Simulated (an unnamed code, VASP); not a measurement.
# Cross-check of SnSeS between VASP and the unnamed code, part 2 of 3

One calculation is typed for both programs; each brings its own data sets. How far apart do they land? The cell is taken from a series of runs on this material, whose earlier steps may have relaxed, scaled, displaced or heated it; both programs get it as it stands.

VASP 6.6.1 and the unnamed code.

So far: The starting structure; VASP: zone-centre phonons, PBEsol, pair 1.

## (3) the unnamed code: zone-centre phonons, PBEsol, pair 1

Level of this step: the unnamed code beside VASP: Kohn-Sham DFT, plane waves, PBEsol (unnamed code).

The unnamed code runs on its PAW soft_1 files.

The same cell, functional and mesh now go to the unnamed code, which takes its cutoff from its data sets.

The input, input.yaml:

```yaml
crystal:
  lattice:
    - [3.7245322168, 0.0, 0.0]
    - [-1.8622661084, 3.1610287266, 0.0]
    - [0.0, 0.0, 30.0]
  atoms:
    - { symbol: Sn, position: [0.0002418184, 0.0004836368, 0.3339277892] }
    - { symbol: S, position: [0.3340063875, 0.668012775, 0.3827979908] }
    - { symbol: Se, position: [0.6657517941, 0.3315035882, 0.2799408869] }
  periodic: [true, true, false]
kpoints:
  mp_grid: { grid: [9, 9, 1] }
hamiltonian:
  xc: pbesol
  pseudopotentials: { kind: paw, paw: { folder: soft_1 }, xc_functional: pbe }
scf:
  occupations: { method: fixed }
output:
  eigenvalues: true
phonons:
  method: dfpt
```

Command:

```console
$ dft run input.yaml --threads 8 --pin off --max-ram 16384MiB --backend cpu --events-out ev --progress --plain --runs-dir out
```

Numbers of over 12 decimals in the logs are rounded to 6 here.

Output:

```text
zone centre: on kpoints.mp_grid the ground state, and the responses unless they are solved on pairs of k-points, stand on 25 of the mesh's 81 k-points, reduced under 2 symmetry operations, with k and −k counted as one. Each operation leaves every solved displacement unchanged or reverses it
Engine: dft, aarch64-unknown-linux-gnu
Pseudopotentials: kind: paw
Pseudopotential: Sn, paw, valence charge 14, recommended cutoff 420 eV (normal), soft_1/Sn.paw
Pseudopotential: S, paw, valence charge 6, recommended cutoff 420 eV (normal), soft_1/S.paw
Pseudopotential: Se, paw, valence charge 16, recommended cutoff 420 eV (normal), soft_1/Se.paw
Functional definition: PBEsol
  exchange = pbesol_x
  correlation = pbesol_c
Crystal: 3 atoms, lattice volume = 353.201 Å³
Basis set: ecut = 420 eV, 6889 PW (Γ), exchange–correlation on 50×50×432 points (8 copies of the dense FFT grid, shifted against one another)
Bands: 22, of which v1, the nominal top of the filled ones, is band 18 counted from 1 (17 counted from 0)
Symmetry: 2 space group operations
k-points: 25 of 81 (time reversal used)
Non-local potential: Sn, projectors of the file, l = 0: 2, l = 1: 2, l = 2: 2, l = 3: 1
Non-local potential: S, projectors of the file, l = 0: 2, l = 1: 2, l = 2: 1
Non-local potential: Se, projectors of the file, l = 0: 2, l = 1: 2, l = 2: 3, l = 3: 1
PAW form: soft (Blöchl's): semilocal exchange-correlation on the pseudo side does not see the compensation charge
PAW frozen core: Sn, regenerated for the run's functional, and the local potential with it (the file was generated under x = pbe(κ = 0.804, μ = 0.219515), c = pbe(β = 0.066725))
PAW frozen core: S, regenerated for the run's functional, and the local potential with it (the file was generated under x = pbe(κ = 0.804, μ = 0.219515), c = pbe(β = 0.066725))
PAW frozen core: Se, regenerated for the run's functional, and the local potential with it (the file was generated under x = pbe(κ = 0.804, μ = 0.219515), c = pbe(β = 0.066725))
PAW one-centre angular grid: Sn, 590 points (default); XC on 64 Gauss nodes
PAW one-centre angular grid: S, 110 points (default); XC on 64 Gauss nodes
PAW one-centre angular grid: Se, 590 points (default); XC on 64 Gauss nodes
Initial density: superposition of atomic densities (neutral atoms: chi_scale 0, normalization atom)
Initial wavefunctions: pseudopotential atomic-orbital guess
Functional: x = pbesol(κ = 0.804, μ = 0.123457), c = pbesol(β = 0.046)
SCF iter   1: F=—  HF=-12260.394738 eV  |F-HF|=—  |Δ(HF+E_count)|=         —  Δρ=1.53e-2  dr2=1.24e0  ethr=3.10e-3  ⟨swp⟩=7.8  Hψ=2944  notcnv=0  defer=43
preconditioner: auto → none  [insulator: Δε(μ)=1.056 eV  Ē_g=15.454 eV  n_scr=16 (ndim 8)  ℏωp=10.1 eV  f_vac=0.767  ε∞_Penn≈1.4]
SCF iter   2: F=—  HF=-12260.106282 eV  |F-HF|=—  |Δ(HF+E_count)|=   2.88e-1  Δρ=7.85e-3  dr2=6.45e-1  ethr=3.10e-3  ⟨swp⟩=4.9  Hψ=1464  notcnv=0  defer=46
SCF iter   3: F=—  HF=-12260.211135 eV  |F-HF|=—  |Δ(HF+E_count)|=   1.05e-1  Δρ=7.19e-3  dr2=1.84e0  ethr=1.79e-3  ⟨swp⟩=5.8  Hψ=1114  notcnv=0  defer=48  recentre
SCF iter   4: F=—  HF=-12260.021328 eV  |F-HF|=—  |Δ(HF+E_count)|=   1.90e-1  Δρ=3.84e-3  dr2=9.79e-2  ethr=1.79e-3  ⟨swp⟩=5.0  Hψ=1106  notcnv=0  defer=50
SCF iter   5: F=—  HF=-12260.012163 eV  |F-HF|=—  |Δ(HF+E_count)|=   9.17e-3  Δρ=1.62e-3  dr2=5.52e-3  ethr=2.72e-4  ⟨swp⟩=3.4  Hψ=790  notcnv=0  defer=50
SCF iter   6: F=—  HF=-12260.012285 eV  |F-HF|=—  |Δ(HF+E_count)|=   1.22e-4  Δρ=2.59e-4  dr2=3.97e-4  ethr=1.53e-5  ⟨swp⟩=5.1  Hψ=1339  notcnv=0  defer=50
SCF iter   7: F=—  HF=-12260.012199 eV  |F-HF|=—  |Δ(HF+E_count)|=   8.53e-5  Δρ=7.45e-5  dr2=5.99e-5  ethr=1.10e-6  ⟨swp⟩=2.8  Hψ=1127  notcnv=0  defer=50
SCF iter   8: F=—  HF=-12260.012195 eV  |F-HF|=—  |Δ(HF+E_count)|=   4.84e-6  Δρ=2.79e-5  dr2=5.70e-6  ethr=1.66e-7  ⟨swp⟩=3.0  Hψ=839  notcnv=0  defer=50
SCF iter   9: F=—  HF=-12260.012195 eV  |F-HF|=—  |Δ(HF+E_count)|=   3.19e-7  Δρ=8.46e-6  dr2=2.58e-7  ethr=1.58e-8  ⟨swp⟩=3.0  Hψ=1094  notcnv=0  defer=50
SCF iter  10: F=—  HF=-12260.012239 eV  |F-HF|=—  |Δ(HF+E_count)|=   4.37e-5  Δρ=2.73e-6  dr2=2.46e-8  ethr=7.17e-10  ⟨swp⟩=3.3  Hψ=1267  notcnv=0  defer=50
SCF iter  11: F=—  HF=-12260.012239 eV  |F-HF|=—  |Δ(HF+E_count)|=   2.16e-9  Δρ=4.78e-7  dr2=9.00e-10  ethr=6.83e-11  ⟨swp⟩=3.3  Hψ=1125  notcnv=0  defer=50
SCF iter  12: F=—  HF=-12260.012239 eV  |F-HF|=—  |Δ(HF+E_count)|=  2.40e-10  Δρ=1.22e-7  dr2=1.69e-10  ethr=2.50e-12  ⟨swp⟩=3.2  Hψ=1175  notcnv=0  defer=50
SCF iter  13: F=—  HF=-12260.012239 eV  |F-HF|=—  |Δ(HF+E_count)|=  1.27e-11  Δρ=9.23e-8  dr2=2.24e-10  ethr=1.00e-12  ⟨swp⟩=25.2  Hψ=5770  notcnv=0
SCF iter  14: F=-12260.012239 eV  HF=-12260.012239 eV  |F-HF|=3.09e-11  |Δ(HF+E_count)|=  4.18e-11  Δρ=4.06e-8  dr2=4.16e-11  ethr=1.00e-12  ⟨swp⟩=7.4  Hψ=3009  notcnv=0
SCF 1 converged in 14 iterations: F = -12260.012239 eV  dr2 = 4.16e-11
  greatest PAW one-centre occupation: 1.000 electrons in one spin orbital (limit 2), on the Se atom at site 2 (counted from 0), in its partial waves of l = 2
DFPT response loops at Γ: preconditioner auto → none (the input reference at scf.mixing.eps_inf says where Resta's filter doesn't serve); β = 0.50; Broyden in place of MSR1
SCF converged after 14 iterations
Free energy (F): -12260.012239 eV
Harris-Foulkes:  -12260.012239 eV  (|F-HF|=3.09e-11)
Internal energy: -12260.012239 eV  (E = F + TS)
E sigma→0 (E₀):  -12260.012239 eV
Fermi energy:    -5.977416 eV
--- Per-component energies (eV) ---
  E_band       = -980.221629
  E_kinetic    = 385.345692
  E_local      = -64332.055883  (includes V_loc(G=0)·N_el)
  E_nonlocal   = -170.898710
  E_hartree    = 31957.816396
  E_xc         = -296.546229
  E_vxc        = -252.474133  (∫ρ·V_xc dr)
  E_paw        = -6976.788741  (= ΣΔE_a)
  E_vpaw       = -525.770828  (= ΣTr[D̂ρ^β])
  E_aug_tail   = -0.000086  (compensation charges beyond the density's cutoff)
  E_ewald      = 27171.760080
  E_core_change = 1.355241  (= ΣΔE_core)
  E_smearing   = -0.000000  (= −TS)
  E_closure    = -0.000000  (closes the sum)
  Σ components = -12260.012239   (vs F -12260.012239, Δ=0.00e0)
--- Band table (eV; the first three rows and the last of 25) ---
  k-point 0: bands = [... 14 lower, -7.0588, -6.9623, -6.0989, -5.9774, -4.2244, -2.7736, -1.3074, -1.1031]
  k-point 1: bands = [... 14 lower, -7.4239, -7.3471, -6.7876, -6.1417, -3.7228, -2.2127, -1.2412, -0.9978]
  k-point 2: bands = [... 14 lower, -7.9501, -7.9184, -7.2333, -6.3069, -3.9206, -1.9433, -0.4849, -0.4446]
  k-point 24: bands = [... 14 lower, -9.5661, -8.4884, -7.5668, -6.7479, -3.8322, -1.1968, -0.4124, 0.2126]
--- Phonons (Γ-DFPT): 9 representative perturbations + reference, on 25 of 81 k-points (Σ response iterations 43) ---
  k mesh reduced under 2 symmetry operations, with k and −k counted as one. Each operation leaves every solved displacement unchanged or reverses it
  ASR residual: 1.018e-4 → 0.000e0 eV/Å²; symmetrization residual: 1.981e-5 eV/Å²
  ASR residual per site (eV/Å²): 2.99e-5 1.02e-4 5.92e-5
  Γ frequencies (cm⁻¹): 0.00 0.00 0.00 133.64 135.49 186.84 195.11 225.80 331.70
  non-analytic LO–TO correction: not included (Born effective charges unavailable; polar crystals: no LO–TO splitting at Γ)
```

Wall time 33 s (8 threads of Arm Neoverse V2, shared host); peak memory 1.4 GiB.

The column dr2 measures how far the density is from self-consistency, as an energy; F and HF (Harris–Foulkes) agree once it is small.

## (4) Comparison

Known differences besides the potentials themselves: fixed occupations in the unnamed code, narrow Gaussian smearing in VASP; the unnamed code cuts the interaction across the vacuum, VASP repeats the sheet with a dipole correction (LDIPOL); the data sets hold 36 valence electrons in the unnamed code (on its PAW soft_1 files) and 26 in VASP; the cutoff is 420 eV in the unnamed code and 500 eV in VASP; the unnamed code makes its cores anew for this functional, VASP keeps those of its PBE data sets. Total energies have different zeros and are not compared.

Compared:

```
                              quantity  unnamed  VASP  difference
frequency 1 of the sorted lists (cm⁻¹)     0.0  -46.6       +46.6
```

That frequency is where the two lists differ most. Here are all the zone-centre modes by rising frequency (cm⁻¹; imaginary ones negative). Three are rigid translations and should lie at zero:

```
program                                                        modes
 unnamed     0.0, 0.0, 0.0, 133.6, 135.5, 186.8, 195.1, 225.8, 331.7
   VASP  -46.6, -0.1, -0.1, 133.8, 135.8, 185.3, 194.0, 221.8, 341.7
```

Not compared: the zone-centre modes one by one (VASP has an acoustic mode far from zero). Where the cell holds vacuum, a pressure given here is an average over it and none of the material.

## (5) What the set-up changes

Further runs change the set-up of one program: the unnamed code's method, potentials or start, or VASP's data sets, cutoff or form of LDA. The table gives that difference for each run.

```csv
run,frequency 1 of the sorted lists (cm⁻¹)
as above,47
"VASP with the data sets Sn_sv_GW, S and Se and a cutoff of 600 eV",253
```

## (6) the unnamed code: zone-centre phonons, PBEsol, pair 2

Second derivatives magnify differences that forces hide, and they need a tight electronic threshold.

The cell is taken from a series of runs on this material, whose earlier steps may have relaxed, scaled, displaced or heated it; both programs get it as it stands.

input.yaml, the sections that differ from step 3:

```yaml
crystal:
  lattice:
    - [3.6872868947, 0.0, 0.0]
    - [-1.8436434473, 3.225539517, 0.0]
    - [0.0, 0.0, 30.0]
  atoms:
    - { symbol: Sn, position: [-0.000133831, -0.000267662, 0.3339263959] }
    - { symbol: S, position: [0.3330741111, 0.6661482221, 0.3825848216] }
    - { symbol: Se, position: [0.66705972, 0.3341194399, 0.2801554494] }
  periodic: [true, true, false]
# kpoints, hamiltonian, scf, output, phonons: as in step 3
```

Output:

```text
[...]
Crystal: 3 atoms, lattice volume = 356.805 Å³
Basis set: ecut = 420 eV, 6997 PW (Γ), exchange–correlation on 50×50×432 points (8 copies of the dense FFT grid, shifted against one another)
Bands: 22, of which v1, the nominal top of the filled ones, is band 18 counted from 1 (17 counted from 0)
Symmetry: 2 space group operations
k-points: 25 of 81 (time reversal used)
[...]
k-point 2: bands = [... 14 lower, -8.0171, -7.8245, -7.1900, -6.2362, -3.9130, -1.8931, -0.6197, -0.3929]
  k-point 24: bands = [... 14 lower, -9.5912, -8.4313, -7.5488, -6.7674, -3.9710, -1.2183, -0.5043, 0.0001]
[...]
ASR residual: 2.438e-4 → 0.000e0 eV/Å²; symmetrization residual: 1.629e-5 eV/Å²
  ASR residual per site (eV/Å²): 2.44e-4 8.65e-5 1.43e-4
  Γ frequencies (cm⁻¹): 0.00 0.00 0.00 133.63 134.56 187.11 191.48 223.81 328.31
[...]
[key lines of the parts left out:]
SCF converged after 12 iterations
Free energy (F): -12260.020352 eV
Fermi energy:    -6.070508 eV
```

Wall time 33 s (8 threads of Arm Neoverse V2, shared host); peak memory 1.4 GiB.

## (7) VASP: zone-centre phonons, PBEsol, pair 2

The same cell, functional and mesh now go to VASP, with its own data sets.

The input, INCAR:

```
SYSTEM = SnSeS
PREC = Accurate
ENCUT = 500
EDIFF = 1E-08
NELM = 120
ISMEAR = 0
SIGMA = 0.01
LREAL = .FALSE.
ALGO = Normal
GGA = PS
NBANDS = 19
LORBIT = 11
LWAVE = .FALSE.
LCHARG = .FALSE.
ISIF = 2
LDIPOL = .TRUE.
IDIPOL = 3
DIPOL = 0.5 0.5 0.332
LVHAR = .TRUE.
IBRION = 8
LASPH = .TRUE.
GGA_COMPAT = .FALSE.
EFERMI = MIDGAP
NELMDL = -8
KPAR = 2
```

The input, POSCAR:

```
SnSeS
1.0
    3.6872868947      0.0000000000      0.0000000000
   -1.8436434473      3.2255395170      0.0000000000
    0.0000000000      0.0000000000     30.0000000000
Sn S Se
1 1 1
Direct
    0.9998661690      0.9997323380      0.3339263959
    0.3330741110      0.6661482221      0.3825848216
    0.6670597200      0.3341194399      0.2801554494
```

The input, KPOINTS:

```
Automatic mesh
0
Gamma
9 9 1
0 0 0
```

PAW data sets: Sn_d, S and Se (PBE family, release 64).

Command:

```console
$ mpirun -np 2 vasp_std
```

Output:

```text
[banner, memory and clock lines left out]
running    2 mpi-ranks, on    1 nodes
[...]
[... a notice as in an earlier step ...]

 LDA part: xc-table for (Slater+PW92), standard interpolation
 POSCAR, INCAR and KPOINTS ok, starting setup
[...]
entering main loop
       N       E                     dE             d eps       ncg     rms          rms(c)
DAV:   1     0.177483987170E+03    0.17748E+03   -0.10405E+04  1142   0.100E+03
DAV:   2     0.776516792198E+01   -0.16972E+03   -0.16553E+03  1270   0.220E+02
DAV:   3    -0.133537906526E+02   -0.21119E+02   -0.20957E+02  1221   0.904E+01
DAV:   4    -0.139150502834E+02   -0.56126E+00   -0.56056E+00  1330   0.178E+01
[...]
DAV:  29    -0.135402008592E+02   -0.29811E-07    0.39550E-10  1017   0.465E-05    0.417E-05
DAV:  30    -0.135402008698E+02   -0.10554E-07    0.50040E-10   953   0.284E-05    0.678E-06
DAV:  31    -0.135402008724E+02   -0.25921E-08    0.51692E-10   862   0.185E-05
   1 F= -.13540201E+02 E0= -.13540201E+02  d E =0.000000E+00
[...]
RMM:   9    -0.783142419458E-01   -0.11069E-07    0.54244E-08  2007   0.182E-04    0.171E-05
RMM:  10    -0.783141487056E-01    0.93240E-07    0.18026E-08  2067   0.647E-05    0.684E-06
RMM:  11    -0.783141583709E-01   -0.96653E-08   -0.43710E-08  2061   0.242E-05    0.493E-06
 first order change of Fermi-energy   0.49919E+00
 force on displaced ion       3 direction 2 :  -0.000  -3.465   0.061
 Linear response progress:
  Degree of freedom:   9/  9
       N       E                     dE             d eps       ncg     rms          rms(c)
RMM:   1    -0.133506299881E+00   -0.13351E+00   -0.17111E-02  2208   0.190E+00
RMM:   2    -0.110941369903E+00    0.22565E-01   -0.10967E-02  1934   0.562E-01    0.155E-01
RMM:   3    -0.109248078053E+00    0.16933E-02   -0.25331E-03  1724   0.217E-01    0.846E-02
RMM:   4    -0.109059652986E+00    0.18843E-03   -0.27707E-04  1846   0.913E-02    0.397E-02
[...]
RMM:  23    -0.109479270910E+00   -0.42282E-07   -0.39069E-09  1888   0.593E-06    0.358E-07
RMM:  24    -0.109479303358E+00   -0.32448E-07    0.18201E-09  1835   0.542E-06    0.292E-07
RMM:  25    -0.109479309078E+00   -0.57206E-08    0.76907E-10  1502   0.470E-06    0.134E-07
 first order change of Fermi-energy  -0.17362E+01
 force on displaced ion       3 direction 3 :   0.000   0.065 -11.259
 Linear response finished
```

OUTCAR, selected parts (step 7):

```text
  Total        0.5470866      0.1429452      0.0236755      0.0000000      0.0007041      0.0000000
  in kB        2.4566096      0.6418738      0.1063111      0.0000000      0.0031615      0.0000000
  external PRESSURE =       1.0682648 kB  Pullay stress =       0.0000000 kB

 POSITION                                       TOTAL-FORCE (eV/Angst)
 -----------------------------------------------------------------------------------
      1.84364      3.22468     10.01779        -0.000000     -0.000855      0.014966
     -0.00000      2.14869     11.47754         0.000000      0.000635      0.005995
      1.84364      1.07772      8.40466         0.000000      0.000220     -0.020962
 -----------------------------------------------------------------------------------
    total drift:                               -0.000000     -0.000086      0.000688

[... 1 part as in an earlier step ...]

[... 1 further part left out ...]
```

## (8) Comparison

What differs besides the data sets and the points named for the pairs above, as far as they apply: the data sets hold 36 valence electrons in the unnamed code (on its PAW soft_1 files) and 26 in VASP. Total energies have different zeros and are not compared.

Compared:

```
                              quantity  unnamed  VASP  difference
frequency 1 of the sorted lists (cm⁻¹)     0.0  -46.6       +46.6
```

That frequency is where the two lists differ most. Here are all the zone-centre modes by rising frequency (cm⁻¹; imaginary ones negative). Three are rigid translations and should lie at zero:

| program | modes |
| --- | --- |
| unnamed code | 0.0, 0.0, 0.0, 133.6, 134.6, 187.1, 191.5, 223.8, 328.3 |
| VASP | -46.6, -0.2, -0.2, 133.8, 134.8, 185.6, 190.1, 219.9, 338.4 |

Not compared: the zone-centre modes one by one (VASP has an acoustic mode far from zero). Where the cell holds vacuum, a pressure given here is an average over it and none of the material.

## Correction: the dipole correction in a response run

The input of VASP's phonon run in step 7 combines linear response (IBRION = 8) with the dipole correction (LDIPOL). VASP doesn't warn of that, but in this version the combination can spoil the modes that move atoms along the normal. The modes show it: a free slab can be moved in any direction at no cost, so three of them must be zero, yet only two lie within 10 cm⁻¹ of zero.

The rerun leaves the dipole correction out. Changes to INCAR:

```diff
-LDIPOL = .TRUE.
-IDIPOL = 3
-DIPOL = 0.5 0.5 0.332
-LVHAR = .TRUE.
-KPAR = 2
+KPAR = 8
```

KPAR shares the k points among the ranks. The runs side by side:

| run | LDIPOL |
| --- | --- |
| first run | on |
| rerun | off |
| finite displacements | on |

The modes in cm⁻¹, with imaginary ones negative and each column sorted, so that a row need not be the same vibration throughout:

| no. | first run | rerun | finite displacements | unnamed code, unchanged |
| --- | --- | --- | --- | --- |
| 1 | -46.6 | -0.3 | -0.2 | 0.0 |
| 2 | -0.2 | -0.2 | -0.1 | 0.0 |
| 3 | -0.2 | -0.2 | -0.1 | 0.0 |
| 4 | 133.8 | 133.9 | 133.9 | 133.6 |
| 5 | 134.8 | 134.8 | 134.8 | 134.6 |
| 6 | 185.6 | 185.6 | 185.7 | 187.1 |
| 7 | 190.1 | 190.1 | 190.2 | 191.5 |
| 8 | 219.9 | 224.4 | 224.4 | 223.8 |
| 9 | 338.4 | 328.8 | 329.3 | 328.3 |

Finite displacements (IBRION = 6) are an independent check, and do work with the dipole correction. Row by row, the rerun and that check differ by at most 0.5 cm⁻¹. The first run was on 2 MPI ranks of Intel Xeon Platinum 8488C (Sapphire Rapids), shared host. The new runs used another build of VASP 6.6.1, on 8 MPI ranks of AMD EPYC (Zen 3) in a virtual machine, shared host.

The same test was made on these other runs of the study (modes are numbered from the lowest):

| run | quantity | first | rerun |
| --- | --- | --- | --- |
| PBEsol phonon run, Sn_d + S + Se, first cell vector 3.725 Å | mode 1 (cm⁻¹) | -46.6 | -0.3 |
|  | mode 9 (cm⁻¹) | 341.7 | 332.1 |
| PBEsol phonon run, Sn_sv_GW + S + Se, first cell vector 3.725 Å | mode 1 (cm⁻¹) | -253.4 | -2.2 |
|  | mode 9 (cm⁻¹) | 456.2 | 331.3 |
| PBEsol phonon run, Sn_d + S + Se, first cell vector 3.725 Å | mode 1 (cm⁻¹) | -46.6 | -0.3 |
|  | mode 9 (cm⁻¹) | 338.4 | 328.8 |

The run with the data sets Sn_sv_GW, S and Se had the dipole correction on too, so the difference in frequency given for it above doesn't measure what the data sets change. Row by row, its rerun and the unnamed code differ by at most 3.0 cm⁻¹.

Row by row, the first run and the rerun differ most at no. 1 (-46.6 against -0.3 cm⁻¹) and no. 9 (338.4 against 328.8 cm⁻¹). Row by row, the rerun and the unnamed code differ by at most 1.6 cm⁻¹. These values supersede the first ones. Other numbers and conclusions that rest on the first run may be off too.

(Continued in part 3 of 3.)

[Lines on the potential files, build, host, timing and source positions are cut from VASP's logs without a mark.]

[Logs are printed without paths, hosts, clocks, repeated set-up lines and the standing remarks that a program may print on its own settings, such as how far it seeks lower states.]

[Hosts, paths, dates, database ids (printed as entryN), source tags and the programs' standing remarks are cut or masked in the printed files.]

[VASP runs that did not converge can be left out without a line of their own.]
